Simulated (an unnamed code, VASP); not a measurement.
# Ba2CeSnO6: VASP beside the unnamed code

Wanted: the spread between two codes on one cell, functional and k mesh. The cell is taken from a series of runs on this material, whose earlier steps may have relaxed, scaled, displaced or heated it; both programs get it as it stands.

Method: plane waves, with VASP 6.6.1 beside it; G0W0 gap at PBE0 form with 30 % exact exchange, in the unnamed code.

In doubt: one-shot GW on d or f shells is unsure (step 3), so the values of those runs are not to be relied on.

## Step 1: Set-up

The structure is cubic, space group Fm-3m (No. 225). The conventional cell has a = 8.659 Å, b = 8.659 Å, c = 8.659 Å, α = 90.00°, β = 90.00°, γ = 90.00°. Nearest to Ba lie 12 O at 3.06 Å. Nearest to Ce lie 6 O at 2.23 Å. Sn has 6 O at 2.10 Å nearest. O has 1 Sn at 2.10 Å and 1 Ce at 2.23 Å and 4 Ba at 3.06 Å nearest. Farther neighbours and most contacts between anions are not listed.

## Step 2: VASP: G0W0 gap, PBE0 form with 30 % exact exchange

Quasiparticle shifts depend on high empty states and on the cores, so they are the hardest test of two PAW sets.

Lines of VASP's logs that name or quote its potential files are left out.

The run reads the wave functions of an earlier VASP run, which isn't shown here.

Contents of INCAR:

```
SYSTEM = Ba2CeSnO6
PREC = Accurate
ENCUT = 440
ISMEAR = 0
SIGMA = 0.01
LREAL = .FALSE.
LHFCALC = .TRUE.
AEXX = 0.25
GGA = PE
LASPH = .TRUE.
NBANDS = 718
PRECFOCK = Fast
ALGO = EVGW0
NELMGW = 1
ENCUTGW = 150
NOMEGA = 64
NBANDSGW = 49
LWAVE = .FALSE.
LCHARG = .FALSE.
```

Contents of POSCAR:

```
Ba2CeSnO6
1.0
    0.0000000000      4.3294890400      4.3294890400
    4.3294890400      0.0000000000      4.3294890400
    4.3294890400      4.3294890400      0.0000000000
Ba Ce Sn O
2 1 1 6
Direct
    0.2500000000      0.2500000000      0.2500000000
    0.7500000000      0.7500000000      0.7500000000
    0.0000000000      0.0000000000      0.0000000000
    0.5000000000      0.5000000000      0.5000000000
    0.7421251800      0.2578748200      0.2578748200
    0.2578748200      0.7421251800      0.7421251800
    0.2578748200      0.7421251800      0.2578748200
    0.7421251800      0.2578748200      0.7421251800
    0.2578748200      0.2578748200      0.7421251800
    0.7421251800      0.7421251800      0.2578748200
```

Contents of KPOINTS:

```
Automatic mesh
0
Gamma
2 2 2
0 0 0
```

The projector-augmented-wave data sets are Ba_sv_GW, Ce_GW, Sn_d_GW and O_GW (PBE family, release 64).

Run with:

```bash
> export OMP_NUM_THREADS=3
> mpirun -np 1 vasp_std
```

Numbers of over 12 decimals in the logs are rounded to 6 here.

Log:

```text
[banner, memory and clock lines left out]
running    1 mpi-ranks, on    1 nodes
 distrk:  each k-point on    1 cores,    1 groups
 distr:  one band on    1 cores,    1 groups
 Offloading initialized ...    1 GPUs detected
 POSCAR found type information on POSCAR BaCeSnO
 POSCAR found :  4 types and      10 ions
|                                                                             |
|           W    W    AA    RRRRR   N    N  II  N    N   GGGG   !!!           |
|           W    W   A  A   R    R  NN   N  II  NN   N  G    G  !!!           |
|           W    W  A    A  R    R  N N  N  II  N N  N  G       !!!           |
|           W WW W  AAAAAA  RRRRR   N  N N  II  N  N N  G  GGG   !            |
|           WW  WW  A    A  R   R   N   NN  II  N   NN  G    G                |
|           W    W  A    A  R    R  N    N  II  N    N   GGGG   !!!           |
|                                                                             |
|     The default for ENCUTGWSOFT is different in this version of VASP.       |
|     please manually set ENCUTGWSOFT =150 in the INCAR file.                 |
|                                                                             |

 LDA part: xc-table for (Slater+PW92), standard interpolation
 found WAVECAR, reading the header
 POSCAR, INCAR and KPOINTS ok, starting setup
 FFT: planning ... GRIDC
 FFT: planning ... GRID_SOFT
 FFT: planning ... GRID
 reading WAVECAR
 the WAVECAR file was read successfully
 initial charge from wavefunction

 The Fermi energy was updated, please check that it is located mid-gap
 values below the HOMO (VB) or above the LUMO (CB) will cause erroneous energies
 E-fermi :   5.2466

 calculate exact exchange contribution
 the WAVEDER file was read successfully
energies w=
    0.000    0.000    0.905    0.000    1.809    0.000    2.708    0.000
    3.601    0.000    4.487    0.000    5.365    0.000    6.232    0.000
    7.088    0.000    7.934    0.000    8.768    0.000    9.590    0.000
   10.401    0.000   11.201    0.000   11.991    0.000   12.772    0.000
   13.545    0.000   14.311    0.000   15.071    0.000   15.826    0.000
   16.578    0.000   17.329    0.000   18.079    0.000   18.832    0.000
   19.587    0.000   20.349    0.000   21.117    0.000   21.896    0.000
   22.686    0.000   23.490    0.000   24.312    0.000   25.153    0.000
   26.018    0.000   26.909    0.000   27.830    0.000   28.787    0.000
   29.783    0.000   30.825    0.000   31.918    0.000   33.070    0.000
   34.288    0.000   35.583    0.000   36.966    0.000   38.450    0.000
   40.050    0.000   41.784    0.000   43.676    0.000   45.751    0.000
   48.044    0.000   50.594    0.000   53.454    0.000   56.687    0.000
   60.379    0.000   64.638    0.000   69.610    0.000   75.496    0.000
   82.575    0.000   91.251    0.000  102.130    0.000  116.164    0.000
  134.939    0.000  161.310    0.000  200.981    0.000  267.262    0.000
 responsefunction array rank=     700
 LDA part: xc-table for (Slater+PW92), standard interpolation

 allocating  64 responsefunctions rank=   700
 shmem allocating  64 responsefunctions rank=   700
 response function shared by NCSHMEM nodes    1
 Doing            64  frequencies on each core in blocks of            64
NQ=   1    0.0000    0.0000    0.0000,
|.........|.........|.........|.........|.........|.........|.........|.........
 performed        655000 updates of chi_q(r,r)
 total number of BLAS operations       2180.65 Gflops
NQ=   2    0.5000    0.0000    0.0000,
|.........|.........|.........|.........|.........|.........|.........|.........
 performed       1662000 updates of chi_q(r,r)
 total number of BLAS operations       6128.18 Gflops
NQ=   3    0.5000    0.5000    0.0000,
|.........|.........|.........|.........|.........|.........|.........|.........
 performed       2598000 updates of chi_q(r,r)
 total number of BLAS operations       9716.45 Gflops
 resolving degeneracies of screened two electron integrals

 calculate QP shifts <psi_nk| G(iteration)W_0 |psi_nk>: iteration 1
 entering main loop
```

OUTCAR, selected parts (step 2):

```text
ion  position               nearest neighbor table
   1  0.250  0.250  0.250-
   2  0.750  0.750  0.750-
   3  0.000  0.000  0.000-   5 2.23   6 2.23   7 2.23   8 2.23   9 2.23  10 2.23
   4  0.500  0.500  0.500-   5 2.10   6 2.10   7 2.10   8 2.10   9 2.10  10 2.10
   5  0.742  0.258  0.258-   4 2.10   3 2.23
   6  0.258  0.742  0.742-   4 2.10   3 2.23
   7  0.258  0.742  0.258-   4 2.10   3 2.23
   8  0.742  0.258  0.742-   4 2.10   3 2.23
   9  0.258  0.258  0.742-   4 2.10   3 2.23
  10  0.742  0.742  0.258-   4 2.10   3 2.23

  LATTYP: Found a face centered cubic cell.
 ALAT       =     8.6589780800

 Subroutine GETGRP returns: Found 48 space group operations
 (whereof 48 operations were pure point group operations)

The static configuration has the point symmetry O_h .

 Found      3 irreducible k-points:

   k-points           NKPTS =      3   k-points in BZ     NKDIM =      8   number of bands    NBANDS=    718

   dimension x,y,z NGX =    42 NGY =   42 NGZ =   42
   dimension x,y,z NGXF=    84 NGYF=   84 NGZF=   84

   ENCUT  =  440.0 eV  32.34 Ry    5.69 a.u.  10.47 10.47 10.47*2*pi/ulx,y,z

   NELECT =      82.0000    total number of electrons

  energy-cutoff  :      440.00
  volume of cell :      162.31
      direct lattice vectors                 reciprocal lattice vectors
     0.000000000  4.329489040  4.329489040    -0.115487069  0.115487069  0.115487069
     4.329489040  0.000000000  4.329489040     0.115487069 -0.115487069  0.115487069
     4.329489040  4.329489040  0.000000000     0.115487069  0.115487069 -0.115487069

 k-points in reciprocal lattice and weights: Automatic mesh
   0.00000000  0.00000000  0.00000000       0.125
   0.50000000  0.00000000  0.00000000       0.500
   0.50000000  0.50000000  0.00000000       0.375

 E-fermi :   5.2466

 QP shifts <psi_nk| G(iteration)W_0 |psi_nk>: iteration 1
 for sc-GW calculations column KS-energies equals QP-energies in previous step
 and V_xc(KS)=  KS-energies - (<T + V_ion + V_H > + <T+V_H+V_ion>^1  + <V_x>^1)
 k-point   1 :       0.0000    0.0000    0.0000
  band No.  KS-energies  QP-energies   sigma(KS)   V_xc(KS)     V^pw_x(r,r')   Z            occupation Imag(sigma)
    ...
     38       2.0160       2.3952     -19.6987     -20.1896     -23.4816       0.7724       2.0000       0.1136
     39       2.7723       3.0883     -20.4329     -20.8401     -24.6093       0.7758       2.0000       0.1148
     40       2.7723       3.0883     -20.4329     -20.8401     -24.6093       0.7758       2.0000       0.1148
     41       2.7723       3.0883     -20.4329     -20.8401     -24.6093       0.7758       2.0000       0.1148
     42       7.7436       9.0692     -11.8083     -13.8568      -2.2944       0.6471       0.0000      -0.3061
     43       7.9579       9.3261     -12.2247     -14.3256      -3.0364       0.6512       0.0000      -0.2979
     44       7.9579       9.3261     -12.2247     -14.3256      -3.0364       0.6512       0.0000      -0.2979
     45       7.9579       9.3261     -12.2247     -14.3256      -3.0364       0.6512       0.0000      -0.2979
    ...

 k-point   2 :       0.5000    0.0000    0.0000
  band No.  KS-energies  QP-energies   sigma(KS)   V_xc(KS)     V^pw_x(r,r')   Z            occupation Imag(sigma)
    ...
     38       2.1765       2.4830     -19.6120     -20.0082     -23.5987       0.7736       2.0000       0.1169
     39       2.2075       2.4725     -19.8818     -20.2241     -24.0971       0.7741       2.0000       0.1203
     40       2.6203       3.0502     -20.2578     -20.8045     -23.7196       0.7866       2.0000       0.0984
     41       2.6203       3.0502     -20.2578     -20.8045     -23.7196       0.7866       2.0000       0.0984
     42       7.7208       9.1513     -12.3218     -14.4231      -4.0906       0.6808       0.0000      -0.2475
     43       7.7383       9.0844     -11.8042     -13.8423      -2.3451       0.6605       0.0000      -0.3034
     44       7.9154       9.2903     -12.0888     -14.1882      -2.8973       0.6549       0.0000      -0.2948
     45       7.9154       9.2903     -12.0888     -14.1882      -2.8973       0.6549       0.0000      -0.2948
    ...

 k-point   3 :       0.5000    0.5000    0.0000
  band No.  KS-energies  QP-energies   sigma(KS)   V_xc(KS)     V^pw_x(r,r')   Z            occupation Imag(sigma)
    ...
     38       1.9793       2.2589     -19.4493     -19.8073     -23.2344       0.7809       2.0000       0.1119
     39       2.1457       2.4575     -19.7214     -20.1216     -23.5537       0.7791       2.0000       0.1116
     40       2.1457       2.4575     -19.7214     -20.1216     -23.5537       0.7791       2.0000       0.1116
     41       2.7327       3.0385     -20.3310     -20.7257     -24.4788       0.7748       2.0000       0.1146
     42       7.7395       9.0663     -11.7964     -13.8346      -2.3219       0.6510       0.0000      -0.3042
     43       7.8922       9.2900     -12.0968     -14.2016      -2.9909       0.6641       0.0000      -0.2903
     44       7.8922       9.2900     -12.0968     -14.2016      -2.9909       0.6641       0.0000      -0.2903
     45       7.9605       9.3432     -12.2003     -14.3000      -3.2961       0.6585       0.0000      -0.2849
    ...
```

This run has no spin polarisation, so a moment on Ce, if there is one, isn't seen.

## Correction: the share of exact exchange, and the frequency grid

The two programs did not start from the same functional. The comparison was meant to have 30 % exact exchange, as the headings say and as the unnamed code was given, but the INCAR of VASP's run of step 2 has AEXX = 0.25. That is a valid input, so VASP had no reason to object, and the first comparison says nothing about the programs. The ground state, the empty bands and the GW step all have to be run again with the right share.

The frequency grid is coarse too. With NOMEGA = 64 and the range left to VASP, the grid reaches 267 eV, and near 10 eV its points lie 0.81 eV apart. Unless CSHIFT is set, fewer frequencies also mean a wider broadening of the response, and a wide broadening shifts the quasiparticle levels.

The rerun takes more frequencies, sets the end of the grid's dense part (OMEGAMAX), and fixes CSHIFT so that grid and broadening can be tested one at a time. After a fresh ground state and empty bands, the GW step runs with these changes:

```diff
-AEXX = 0.25
+AEXX = 0.3
-NBANDS = 718
+NBANDS = 720
-NOMEGA = 64
+NOMEGA = 384
+MAXMEM = 1400
+OMEGAMAX = 30
+CSHIFT = 0.2
```

MAXMEM only caps each rank's memory. NBANDS is rounded up to a multiple of the ranks. Started by `mpirun -np 30 vasp_std`, it gives these band edges in OUTCAR:

```text
 k-point   1 :       0.0000    0.0000    0.0000
  band No.  KS-energies  QP-energies   sigma(KS)   V_xc(KS)     V^pw_x(r,r')   Z            occupation Imag(sigma)
    ...
     41       2.4705       2.9911     -20.5074     -21.1700     -24.6203       0.7857       2.0000       0.0272
    ...
 k-point   3 :       0.5000    0.5000    0.0000
  band No.  KS-energies  QP-energies   sigma(KS)   V_xc(KS)     V^pw_x(r,r')   Z            occupation Imag(sigma)
    ...
     42       8.0266       9.1244     -11.5586     -13.1679      -2.3216       0.6821       0.0000      -0.0956
```

The series that tests it:

| run | NOMEGA | OMEGAMAX (eV) | CSHIFT (eV) | spacing near 10 eV (eV) | gap (eV) |
| --- | --- | --- | --- | --- | --- |
| first run | 64 | default | default | 0.81 | 5.978 |
| with AEXX mended | 64 | default | default | 0.82 | 6.136 |
| test | 192 | 30 | 0.4 | 0.30 | 6.139 |
| test | 192 | 30 | 0.2 | 0.30 | 6.135 |
| rerun | 384 | 30 | 0.2 | 0.15 | 6.133 |

Doubling the grid from 192 to 384 points moves the gap by 1 meV. Halving the broadening from 0.4 to 0.2 eV moves it by 4 meV. The rerun is thus converged in the frequency integration to about 0.02 eV. The first run was on 1 × NVIDIA H100 80GB HBM3 (shared with other runs) with 1 MPI rank × 3 threads of AMD EPYC 7R13 (Zen 3), shared host. The new runs used another build of VASP 6.6.1, on 30 MPI ranks of AMD EPYC (Zen 4) in a virtual machine, shared host.

The quasiparticle gap on this mesh is 6.13 eV, not 5.98 eV: the first set-up put it 0.16 eV (3 %) too low. The smallest direct gap goes from 5.98 to 6.14 eV. The reruns keep the bands, response cutoff and k mesh of the first, so they say nothing about convergence in those.

(Continued in part 2 of 2.)

[Lines on the potential files, build, host, timing and source positions are cut from VASP's logs without a mark.]

[Logs are printed without paths, hosts, clocks, repeated set-up lines and the standing remarks that a program may print on its own settings, such as how far it seeks lower states.]

[Hosts, paths, dates, database ids (printed as entryN), source tags and the programs' standing remarks are cut or masked in the printed files.]
